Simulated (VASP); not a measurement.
# Ir in VASP: further runs, part 2 of 2

VASP 6.6.1.

**4. Single point, LDA**

This run uses another cell than the first one.

The input, INCAR:

```
SYSTEM = Ir
PREC = Accurate
ENCUT = 520
EDIFF = 1E-6
ISMEAR = -1
SIGMA = 0.08
LREAL = .False.
LASPH = .True.
NELM = 80
ALGO = Normal
ISIF = 2
LWAVE = .False.
LCHARG = .False.
LDIPOL = .True.
IDIPOL = 3
DIPOL = 0.5 0.5 0.500
GGA = CA
NBANDS = 30
```

The input, KPOINTS:

```
Automatic mesh
0
Gamma
  15 15 1
  0 0 0
```

The input, POSCAR:

```
Ir
1.0
    2.6954010160      0.0000000000      0.0000000000
   -1.3477005080      2.3342857532      0.0000000000
    0.0000000000      0.0000000000     24.8031000000
Ir
5
Direct
    0.8333333333      0.1666666667      0.3246532189
    0.1666666667      0.8333333333      0.4114604757
    0.5000000000      0.5000000000      0.4999999993
    0.8333333333      0.1666666667      0.5885395247
    0.1666666667      0.8333333333      0.6753467814
```

Potentials or basis: VASP PAW LDA potentials, release 64 (Ir).

The run is started by

```sh
$ cat potpaw_LDA.64/Ir/POTCAR > POTCAR
$ mpirun -np 1 vasp_std > vasp.out
```

OUTCAR:

```text
SYSTEM = Ir
   PREC = Accurate
   ENCUT = 520
   EDIFF = 1E-6
   ISMEAR = -1
   LREAL = .False.
   LASPH = .True.
   NELM = 80
   ISIF = 2
   GGA = CA

 ion  position               nearest neighbor table
   1  0.833  0.167  0.325-   2 2.66   2 2.66   2 2.66
   2  0.167  0.833  0.411-   1 2.66   1 2.66   1 2.66   3 2.69   3 2.69   3 2.69
   3  0.500  0.500  0.500-   2 2.69   2 2.69   2 2.69   4 2.69   4 2.69   4 2.69
   4  0.833  0.167  0.589-   5 2.66   5 2.66   5 2.66   3 2.69   3 2.69   3 2.69
   5  0.167  0.833  0.675-   4 2.66   4 2.66   4 2.66

  LATTYP: Found a hexagonal cell.
 ALAT       =     2.6954010160
 C/A-ratio  =     9.2020073647

  Lattice vectors:

 A1 = (   2.6954010160,   0.0000000000,   0.0000000000)
 A2 = (  -1.3477005080,   2.3342857532,   0.0000000000)
 A3 = (   0.0000000000,   0.0000000000,  24.8031000000)

Analysis of symmetry for initial positions (statically):
=====================================================================
 Subroutine PRICEL returns:
 Original cell was already a primitive cell.

 Routine SETGRP: Setting up the symmetry group for a
 hexagonal supercell.

 Subroutine GETGRP returns: Found 12 space group operations
 (whereof  4 operations were pure point group operations)
 out of a pool of 24 trial point group operations.

The static configuration has the point symmetry C_2h.
 The point group associated with its full space group is D_3d.

Analysis of symmetry for dynamics (positions and initial velocities):
=====================================================================
 Subroutine PRICEL returns:
 Original cell was already a primitive cell.

 Routine SETGRP: Setting up the symmetry group for a
 hexagonal supercell.

 Subroutine GETGRP returns: Found 12 space group operations
 (whereof  4 operations were pure point group operations)
 out of a pool of 24 trial point group operations.

The dynamic configuration has the point symmetry C_2h.
 The point group associated with its full space group is D_3d.

 Subroutine INISYM returns: Found 12 space group operations
 (whereof  4 operations are pure point group operations),
[... 129 lines left out ...]
   AEXX    =    0.0000 exact exchange contribution
   IVDW    =     0    specifies the selected vdW correction
   LEPSILON=     F    determine dielectric tensor
   LRPA    =     F    only Hartree local field effects (RPA)
 non-spin polarized calculation
  energy-cutoff  :      520.00
  volume of cell :      156.06
 maximum number of plane-waves:      4257
 NGX is ok and might be reduce to    20
   NGX =  9   NGY =  9   NGZ = 93

 number of electron      45.0000000 magnetization

 dipolmoment           0.000000      0.000000      0.000000 electrons x Angstroem

 Free energy of the ion-electron system (eV)
  ---------------------------------------------------
  ext. energy  EPLUGINS =         0.00000000
  ---------------------------------------------------
  free energy    TOTEN  =       -49.49004839 eV

  energy without entropy =      -49.38757085  energy(sigma->0) =      -49.43880962

 E-fermi :   1.4394     XC(G=0):  -7.1654

 val. band max:        1.4285286039   @ k =   0.2667   0.0000   0.0000
 cond. band min:       1.4441672683   @ k =   0.2667   0.2667   0.0000
 fundamental gap:      0.0156386644
 Fermi energy:         1.4393870975

 k-point     1 :       0.0000    0.0000    0.0000
  band No.  band energies     occupation
      1      -9.5201      2.00000
      2      -8.4687      2.00000
      3      -7.2117      2.00000
      4      -6.6617      2.00000
      5      -6.5690      2.00000
      6      -2.8513      2.00000
[... 781 lines left out ...]
     29       7.2048      0.00000
     30       7.7472      0.00000

 [... further k-points ...]

------------------------ aborting loop because EDIFF is reached ----------------------------------------

 vacuum level on the upper side and lower side of the slab       (xc-potential included)        -0.105        -0.105

  FORCE on cell =-STRESS in cart. coord.  units (eV):
  Direction    XX          YY          ZZ          XY          YZ          ZX
  --------------------------------------------------------------------------------------
  -------------------------------------------------------------------------------------
  Total       -3.2513680     -3.2513680      0.9305099      0.0000000      0.0000000     -0.0000000
  in kB      -33.3805381    -33.3805381      9.5531855      0.0000000      0.0000000     -0.0000000
  external PRESSURE =     -19.0692969 kB  Pullay stress =       0.0000000 kB

 VOLUME and BASIS-vectors are now :
 -----------------------------------------------------------------------------
  energy-cutoff  :      520.00
  volume of cell :      156.06
      direct lattice vectors                 reciprocal lattice vectors
     2.695401016  0.000000000  0.000000000     0.371002309  0.214198283  0.000000000
    -1.347700508  2.334285753  0.000000000     0.000000000  0.428396566  0.000000000
     0.000000000  0.000000000 24.803100000     0.000000000  0.000000000  0.040317541

 POSITION                                       TOTAL-FORCE (eV/Angst)
 -----------------------------------------------------------------------------------
      2.02155      0.38905      8.05241        -0.000000      0.000000     -0.113023
     -0.67385      1.94524     10.20550        -0.000000     -0.000000      0.003524
      0.67385      1.16714     12.40155         0.000000     -0.000000      0.000000
      2.02155      0.38905     14.59760         0.000000     -0.000000     -0.003524
     -0.67385      1.94524     16.75069         0.000000     -0.000000      0.113023
 -----------------------------------------------------------------------------------
    total drift:                                0.000000     -0.000000      0.000009

  FREE ENERGIE OF THE ION-ELECTRON SYSTEM (eV)
  ---------------------------------------------------
  free  energy   TOTEN  =       -49.4900483918 eV

  energy  without entropy=      -49.3875708489  energy(sigma->0) =      -49.43880962

 vacuum level on the upper side and lower side of the slab         7.137         7.137
```

OSZICAR:

```text
N       E                     dE             d eps       ncg     rms          rms(c)
DAV:   1     0.481743195471E+03    0.48174E+03   -0.18672E+04  1628   0.132E+03
[... 14 lines left out ...]
DAV:  16    -0.494901998658E+02    0.14980E-03   -0.13729E-04  2392   0.902E-02    0.167E-01
DAV:  17    -0.494900568463E+02    0.14302E-03   -0.22759E-04  2562   0.143E-01    0.558E-02
DAV:  18    -0.494900431303E+02    0.13716E-04   -0.63132E-05  2500   0.636E-02    0.805E-03
DAV:  19    -0.494900448080E+02   -0.16777E-05   -0.22897E-06  1190   0.157E-02    0.646E-03
DAV:  20    -0.494900466271E+02   -0.18190E-05   -0.73941E-07  1032   0.615E-03    0.664E-03
DAV:  21    -0.494900481275E+02   -0.15005E-05   -0.17108E-06  1070   0.147E-02    0.215E-03
DAV:  22    -0.494900483918E+02   -0.26427E-06   -0.33714E-07   840   0.346E-03
   1 F= -.49490048E+02 E0= -.49438810E+02  d E =-.102478E+00
```

stdout:

```text
POSCAR found type information on POSCAR Ir
 POSCAR found :  1 types and       5 ions
 scaLAPACK will be used
 LDA part: xc-table for (Slater(with rela. corr.)+CA(PZ))
 , standard interpolation
 POSCAR, INCAR and KPOINTS ok, starting setup
 FFT: planning ... GRIDC
 FFT: planning ... GRID_SOFT
 FFT: planning ... GRID
 WAVECAR not read
 entering main loop
```

It took 4.7 min on 1 thread of Intel Xeon Platinum 8375C at 2.90GHz (Ice Lake), shared host; peak memory 0.26 GiB.

Results:

| Item | Value |
| --- | --- |
| Free energy | -49.4900 eV |
| Largest force | 0.113 eV/Å |
| Band gap on the k mesh | zero (an odd number of electrons rules out a gap without spin polarisation) |

Forces on the atoms (eV/Å):
```
Ir   0.000  0.000 -0.113
Ir   0.000  0.000  0.004
Ir   0.000  0.000  0.000
Ir   0.000  0.000 -0.004
Ir   0.000  0.000  0.113
```

Caveat: spin-orbit coupling is left out, which moves the levels of the heavy elements.

**5. Relaxation of the atoms, LDA**

This run uses another cell than the first one.

INCAR, as its differences from that of step 4:

```diff
@@ -8,3 +8,3 @@
 LASPH = .True.
-NELM = 80
+NELM = 100
 ALGO = Normal
@@ -16,3 +16,4 @@
 DIPOL = 0.5 0.5 0.500
-GGA = CA
-NBANDS = 30
+IBRION = 2
+NSW = 32
+EDIFFG = -0.01
```

KPOINTS is that of step 4.

POSCAR is that of step 4.

The run is started by

```sh
$ cat potpaw_LDA.64/Ir/POTCAR > POTCAR
$ mpirun -np 1 vasp_std > vasp.out
```

It took 9.6 min on 1 thread of Oxide Virtual Turin-like, shared host; peak memory 0.23 GiB.

It converged, with:

```yaml
Free_energy: -49.4917 eV
Energy_gained_by_relaxing: 0.3 meV/atom
Ionic_steps: 5
Largest_force_after_relaxing: 0.005 eV/Å
```

Forces in eV/Å, atoms in the order of the input:
```
Ir   0.000  0.000 -0.001
Ir   0.000  0.000  0.005
Ir   0.000  0.000  0.000
Ir   0.000  0.000 -0.005
Ir   0.000  0.000  0.001
```

The path:
```csv
step,energy change (eV),largest force (eV/Å),pressure (GPa)
1,0.0000,0.1133,-1.91
2,-0.0009,0.0577,-2.10
3,-0.0010,0.0943,-2.21
4,-0.0016,0.0408,-2.34
5,-0.0017,0.0050,-2.45
```

Final structure:
```
CELL_PARAMETERS angstrom
2.69540 0.00000 0.00000
-1.34770 2.33429 0.00000
0.00000 0.00000 24.80310
ATOMIC_POSITIONS crystal
Ir 0.83333 0.16667 0.32401
Ir 0.16667 0.83333 0.41115
Ir 0.50000 0.50000 0.50000
Ir 0.83333 0.16667 0.58885
Ir 0.16667 0.83333 0.67599
```

Levels at points of the mesh, in eV from the Fermi level:
| k point | band 18 | band 19 | band 20 | band 21 | band 22 | band 23 | band 24 | band 25 | band 26 | band 27 |
| --- | --- | --- | --- | --- | --- | --- | --- | --- | --- | --- |
| (0.00, 0.00, 0.00) | -3.12 | -2.72 | -1.23 | -1.23 | -1.13 | -1.13 | -0.54 | -0.54 | -0.50 | 0.12 |

Caveat: the highest band isn't always empty, so the run may have too few bands; spin-orbit coupling is left out, which moves the levels of the heavy elements.

**6. The runs side by side**

| task | cell | smearing | gap on the mesh (eV) | largest force (eV/Å) |
| --- | --- | --- | --- | --- |
| single point | a = 2.695, b = 2.695, c = 21.698 Å, angles 90.0, 90.0, 120.0°, 5 atoms, atomic positions A | tetrahedron | none | 0.13 |
| single point | a = 2.695, b = 2.695, c = 24.803 Å, angles 90.0, 90.0, 120.0°, 5 atoms, atomic positions B | fermi-dirac 0.08 eV | none | 0.43 |
| single point | a = 2.695, b = 2.695, c = 24.803 Å, angles 90.0, 90.0, 120.0°, 5 atoms, atomic positions A | fermi-dirac 0.08 eV | none | 0.11 |
| relaxation of the atoms | atoms relaxed from a = 2.695, b = 2.695, c = 24.803 Å, angles 90.0, 90.0, 120.0°, 5 atoms, atomic positions A | fermi-dirac 0.08 eV | - | - |

Alike in all rows: level LDA; potentials or basis VASP PAW LDA potentials, release 64 (Ir); no spin polarisation; k mesh 15 × 15 × 1; cutoff (eV) 520.

Caveats: spin-orbit coupling is left out, which moves the levels of the heavy elements; the highest band isn't always empty, so the run may have too few bands (at least some runs).

Absolute energies hang on the potentials; compare differences alone.

The «fundamental gap» in VASP's log is the distance between the sampled levels on either side of the Fermi energy, which even a metal has on a finite mesh.

A closer look at the VASP input:

The output of one of the VASP runs behind these results (Ir, LDA, 15×15×1 mesh) holds a warning:

```
Your highest band is occupied at some k-points! Unless you are
performing a calculation for an insulator or semiconductor, without
unoccupied bands, you have included TOO FEW BANDS!! Please increase
the parameter NBANDS in file INCAR to ensure that the highest band
is unoccupied at all k-points. It is always recommended to include
a few unoccupied bands to accelerate the convergence of
molecular-dynamics runs (even for insulators or semiconductors),
since the presence of unoccupied bands improves wavefunction
prediction and helps to suppress 'band-crossings'.
```

With 27 bands the highest one wasn't always empty. A run without an empty band can't tell whether further states should be occupied, and if they should, its results are off.

The run was repeated with this line in the INCAR, all else as before:

```
NBANDS = 38
```

The warning no longer appears.

|  | first run | second run |
| --- | --- | --- |
| energy per atom, σ → 0 (eV) | -9.8880 | -9.8880 |
| pressure (GPa) | -2.45 | -2.43 |

Here the values hardly move, which could only be known by checking.

Both runs used VASP 6.6.1, the later one in a build with local bug fixes. The second took 7.5 min on one core of an Intel Xeon Platinum 8259CL, on a shared host.
